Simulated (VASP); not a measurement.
# GaAs: GW quasiparticle gap, part 4 of 4

Aim: the quasiparticle gap of GaAs, and what it costs to get it. The cell is of the wurtzite type, one of the forms listed for this formula. The start is a computed cell from the Materials Project.

VASP 6.6.1, plane waves and PAW; the level of theory is named at each step.

So far, quasiparticle gap on the mesh (eV): step 5 (G0W0, PAW datasets [As_GW, Ga_d_GW], pseudo set GW light) 1.20. Also gap on the k-mesh (eV): step 4 (empty bands, PAW datasets [As_GW, Ga_d_GW], pseudo set GW light) 0.255; step 6 (another starting point) 0.247.

### Step 8. G0W0, pseudo set GW sv

This step: G0W0 on LDA; plane waves and PAW (As_sv_GW, Ga_sv_GW) (VASP 6.6.1).

INCAR reads:

```
SYSTEM = GaAs
PREC = Accurate
ENCUT = 440
ISMEAR = 0
SIGMA = 0.01
LREAL = .FALSE.
GGA = CA
NBANDS = 504
ALGO = EVGW0
NELMGW = 1
ENCUTGW = 180
NOMEGA = 48
PRECFOCK = Fast
NBANDSGW = 56
LWAVE = .FALSE.
LCHARG = .FALSE.
```

POSCAR reads:

```
GaAs
1.0
    3.9935904432      0.0000000000      0.0000000000
   -1.9967952216      3.4585507761      0.0000000000
    0.0000000000      0.0000000000      6.5861091900
As Ga
2 2
Direct
    0.6666666667      0.3333333333      0.8740159000
    0.3333333333      0.6666666667      0.3740159000
    0.6666666667      0.3333333333      0.4999841000
    0.3333333333      0.6666666667      0.9999841000
```

KPOINTS reads:

```
Automatic mesh
0
Gamma
3 3 2
0 0 0
```

Potentials, in the order of the species: As_sv_GW and Ga_sv_GW (LDA family, release 64).

Started as:

```bash
$ mpirun -np 8 vasp_std
```

The program printed:

```text
[banner, memory and clock lines left out]
running    8 mpi-ranks, on    1 nodes
[...]
[... a notice as in an earlier step ...]

 [... a notice as in an earlier step ...]

 LDA part: xc-table for (Slater(with rela. corr.)+CA(PZ))
 , standard interpolation
 found WAVECAR, reading the header
 POSCAR, INCAR and KPOINTS ok, starting setup
[...]
reading WAVECAR
 the WAVECAR file was read successfully
 initial charge from wavefunction
 available memory per node:     30.81 GB, setting MAXMEM to     31544

 The Fermi energy was updated, please check that it is located mid-gap
 values below the HOMO (VB) or above the LUMO (CB) will cause erroneous energies
 E-fermi :   3.8304

 calculate exact exchange contribution
 the WAVEDER file was read successfully
 [... a notice as in an earlier step ...]

energies w=
    0.000    0.000    2.622    0.000    5.234    0.000    7.826    0.000
   10.392    0.000   12.922    0.000   15.414    0.000   17.864    0.000
[...]
total number of BLAS operations       2353.46 Gflops
NQ=   2    0.3333   -0.0000    0.0000,
|.........|.........|.........|.........|.........|.........|.........|.........
 performed       2811000 updates of chi_q(r,r)
 total number of BLAS operations       5732.10 Gflops
NQ=   3    0.3333    0.3333    0.0000,
|.........|.........|.........|.........|.........|.........|.........|.........
 performed       4104000 updates of chi_q(r,r)
 total number of BLAS operations       8236.24 Gflops
NQ=   4    0.0000    0.0000    0.5000,
|.........|.........|.........|.........|.........|.........|.........|.........
 performed       5171000 updates of chi_q(r,r)
 total number of BLAS operations      10319.97 Gflops
NQ=   5    0.3333   -0.0000    0.5000,
|.........|.........|.........|.........|.........|.........|.........|.........
 performed       6915000 updates of chi_q(r,r)
 total number of BLAS operations      13837.35 Gflops
NQ=   6    0.3333    0.3333    0.5000,
|.........|.........|.........|.........|.........|.........|.........|.........
 performed       8208000 updates of chi_q(r,r)
 total number of BLAS operations      16402.94 Gflops
 resolving degeneracies of screened two electron integrals

 calculate QP shifts <psi_nk| G(iteration)W_0 |psi_nk>: iteration 1
 entering main loop
```

The job ended after 2.6 min (8 MPI ranks of Intel Xeon 6975P-C (Granite Rapids), shared host; peak memory 3.7 GiB; 18 min of CPU time).

Parts of OUTCAR (step 8):

```text
 QP shifts <psi_nk| G(iteration)W_0 |psi_nk>: iteration 1
 for sc-GW calculations column KS-energies equals QP-energies in previous step
 and V_xc(KS)=  KS-energies - (<T + V_ion + V_H > + <T+V_H+V_ion>^1  + <V_x>^1)
 k-point   1 :       0.0000    0.0000    0.0000
  band No.  KS-energies  QP-energies   sigma(KS)   V_xc(KS)     V^pw_x(r,r')   Z            occupation Imag(sigma)
    ...
     41       2.4468       1.6821     -14.3090     -13.3907     -15.6004       0.8327       2.0000       0.5791
     42       3.5053       3.0567     -14.6130     -14.0732     -15.3368       0.8311       2.0000       0.3896
     43       3.7070       3.0969     -14.9719     -14.2376     -15.9692       0.8308       2.0000       0.4678
     44       3.7070       3.0969     -14.9719     -14.2376     -15.9692       0.8308       2.0000       0.4678
     45       3.9539       4.9135     -13.4711     -14.6232      -9.6571       0.8329       0.0000      -0.5490
     46       4.2131       5.0527     -11.5506     -12.5526      -7.7912       0.8380       0.0000      -0.6103
     47       7.0855       7.8686     -10.5028     -11.4345      -6.6510       0.8405       0.0000      -0.7195
     48       7.0855       7.8686     -10.5028     -11.4345      -6.6510       0.8405       0.0000      -0.7195
    ...

[... 2 parts as in an earlier step ...]

[... 1 further part left out ...]
[key lines of the parts left out:]
E-fermi :   3.8304
```

Numbers from this step:

* quasiparticle gap on the mesh: 1.817 eV
* smallest direct quasiparticle gap on the mesh: 1.817 eV
* gap of the starting orbitals on the mesh: 0.2469 eV

GW takes the gap from 0.247 to 1.817 eV. That is +617 meV against G0W0 on LDA with the lighter data sets. Spin-orbit coupling is left out. The value holds for 504 bands, ENCUTGW = 180 eV and this mesh, and isn't shown to be converged in them. VASP warns that the automatic setting of its frequency mesh failed and advises more k points, so the value is in doubt.

### Step 9. Summary

This step: GW series: G0W0 on LDA, G0W0 on LDA, semicore data sets; plane waves and PAW (VASP 6.6.1).

This step runs nothing: it gathers the runs above.

Cost is wall time times ranks on a shared host, with the step that makes the empty bands. GW runs:

| level | bands | ENCUTGW (eV) | NOMEGA | k mesh | starting gap (eV) | quasiparticle gap (eV) | direct gap (eV) | cost (core minutes) |
| --- | --- | --- | --- | --- | --- | --- | --- | --- |
| G0W0 on LDA | 504 | 180 | 48 | 3x3x2 | 0.2551 | 1.199 | 1.199 | 8.53 |
| G0W0 on LDA, semicore data sets | 504 | 180 | 48 | 3x3x2 | 0.2469 | 1.817 | 1.817 | 22.24 |

### Step 10. Results

```yaml
g0w0_on_lda_as_gw_and_ga_d_gw_504_bands_encutgw_180_ev_nomega_48_mesh_3x3x2: 0.255 → 1.199 eV
g0w0_on_lda_as_sv_gw_and_ga_sv_gw_504_bands_encutgw_180_ev_nomega_48_mesh_3x3x2: 0.247 → 1.817 eV
```

**Reading.** G0W0 gives a quasiparticle gap of 1.199 eV on the mesh, 0.94 eV over the LDA gap on the same mesh. On mesh and path the starting valence top lies at Γ and the conduction bottom at Γ, so the starting gap is direct. Both points lie on the GW mesh. One-shot gaps: 1.199 eV from LDA and 1.817 eV from LDA with semicore data sets. The starting gaps span 0.01 eV and the one-shot gaps 0.62 eV. Bands, response cutoff and mesh weren't tested for convergence. On a mesh this coarse the value is a test of cost more than a converged gap. The orbitals give an independent-particle dielectric component as large as 1503 on this mesh, where the few k points at the small direct gap weigh too much; the screening isn't converged. The exchange of the semicore shells in Ga_sv_GW enters in full, while their correlation needs a response cutoff well above 180 eV, so that run isn't converged and its gap can overshoot. Spin-orbit coupling is left out; with As and Ga in the cell it can split or shift band edges, by an amount that depends on which atoms form them and isn't tested here. VASP warned that the automatic setting of its frequency mesh failed, and advised more k points, in all GW runs. Those values are in doubt. Not tabulated here, as repeats of values shown or as unfit to read for their mesh, reference level or band range: gaps (empty bands, relaxation); eps2 curves (empty bands); eps1 curves and static values (empty bands).

### Rerun on a finer frequency grid

One thing was left open. The log of the run of step 8 says:

```text
 -----------------------------------------------------------------------------
|                                                                             |
|           W    W    AA    RRRRR   N    N  II  N    N   GGGG   !!!           |
|           W    W   A  A   R    R  NN   N  II  NN   N  G    G  !!!           |
|           W    W  A    A  R    R  N N  N  II  N N  N  G       !!!           |
|           W WW W  AAAAAA  RRRRR   N  N N  II  N  N N  G  GGG   !            |
|           WW  WW  A    A  R   R   N   NN  II  N   NN  G    G                |
|           W    W  A    A  R    R  N    N  II  N    N   GGGG   !!!           |
|                                                                             |
|     Automatic setting of frequency mesh for GW failed. Frequency mesh       |
|     properly not suitable for determining QP energies. Consider             |
|     increasing number of kpoints.                                           |
|                                                                             |
 -----------------------------------------------------------------------------
```

The input set NOMEGA = 48 and nothing else about the grid, which reaches 379 eV with a spacing of 2.57 eV near 10 eV. Its first step, 2.62 eV, is too large beside a starting gap of 0.25 eV. The warning suggests more k points, but the grid itself can be refined on the same mesh. A coarse grid also brings a wide broadening, because the default CSHIFT goes as OMEGAMAX/NOMEGA, and that shifts the quasiparticle levels.

The rerun takes more frequencies, sets the end of the grid's dense part (OMEGAMAX), and fixes CSHIFT so that grid and broadening can be tested one at a time. After a fresh ground state and empty bands, the GW step runs with these changes:

```diff
-NOMEGA = 48
+NOMEGA = 384
+MAXMEM = 1400
+OMEGAMAX = 30
+CSHIFT = 0.2
```

MAXMEM only caps each rank's memory. Started by `mpirun -np 14 vasp_std`, it gives these band edges in OUTCAR:

```text
 k-point   1 :       0.0000    0.0000    0.0000
  band No.  KS-energies  QP-energies   sigma(KS)   V_xc(KS)     V^pw_x(r,r')   Z            occupation Imag(sigma)
    ...
     44       3.7070       3.3728     -14.6764     -14.2376     -15.9692       0.7615       2.0000       0.0192
     45       3.9539       4.4842     -13.9374     -14.6232      -9.6571       0.7733       0.0000      -0.0359
```

All runs of the test:

| run | NOMEGA | OMEGAMAX (eV) | CSHIFT (eV) | spacing near 10 eV (eV) | grid warning | gap (eV) | wall time |
| --- | --- | --- | --- | --- | --- | --- | --- |
| first run | 48 | default | default | 2.57 | yes | 1.817 | 2.6 min |
| the same again | 48 | default | default | 2.57 | yes | 1.817 | 2.4 min |
| test | 192 | 30 | 0.4 | 0.12 | yes | 1.125 | 3.4 min |
| test | 192 | 30 | 0.2 | 0.12 | yes | 1.118 | 3.5 min |
| rerun | 384 | 30 | 0.2 | 0.09 | no | 1.111 | 5.3 min |

Doubling the grid from 192 to 384 points moves the gap by 7 meV, and the warning is gone. Halving the broadening from 0.4 to 0.2 eV moves it by 7 meV. The rerun is thus converged in the frequency integration to about 0.02 eV. The first run was on 8 MPI ranks of Intel Xeon 6975P-C (Granite Rapids), shared host. The new runs used another build of VASP 6.6.1, on 14 MPI ranks of AMD EPYC (Zen 4) in a virtual machine, shared host.

Both GW runs, repeated in this way:

| run | first gap (eV) | rerun (eV) | change (eV) | NOMEGA | last doubling (eV) | wall time, on various hosts |
| --- | --- | --- | --- | --- | --- | --- |
| G0W0 on LDA, As_GW + Ga_d_GW | 1.199 | 1.171 | -0.029 | 48 → 384 | -0.007 | 55 s (8 ranks) → 4.4 min (14 ranks) |
| G0W0 on LDA, As_sv_GW + Ga_sv_GW (step 8) | 1.817 | 1.111 | -0.705 | 48 → 384 | -0.007 | 2.6 min (8 ranks) → 5.3 min (14 ranks) |

The coarse grids put every gap too high, by 0.03 to 0.71 eV. The reruns' values replace them. The error isn't the same in every run: differences between these gaps change by up to 0.68 eV, so comparisons between the runs should be read from the reruns too. Any other number above that rests on the quasiparticle levels is still that of the coarse grid. The reruns keep the bands, response cutoff and k mesh of the first, so they say nothing about convergence in those.

[Lines on the potential files, build, host, timing and source positions are cut from VASP's logs without a mark.]

[Logs are printed without paths, hosts, clocks, repeated set-up lines and the standing remarks that a program may print on its own settings, such as how far it seeks lower states.]

[Hosts, paths, dates, database ids (printed as entryN), source tags and the programs' standing remarks are cut or masked in the printed files.]

[Pressures printed for these runs are not shown converged in the cutoff: they can be off by several GPa and have the wrong sign.]

[In band tables of VASP the shares of atoms and orbitals are scaled to a sum of 1 inside the atoms' spheres.]
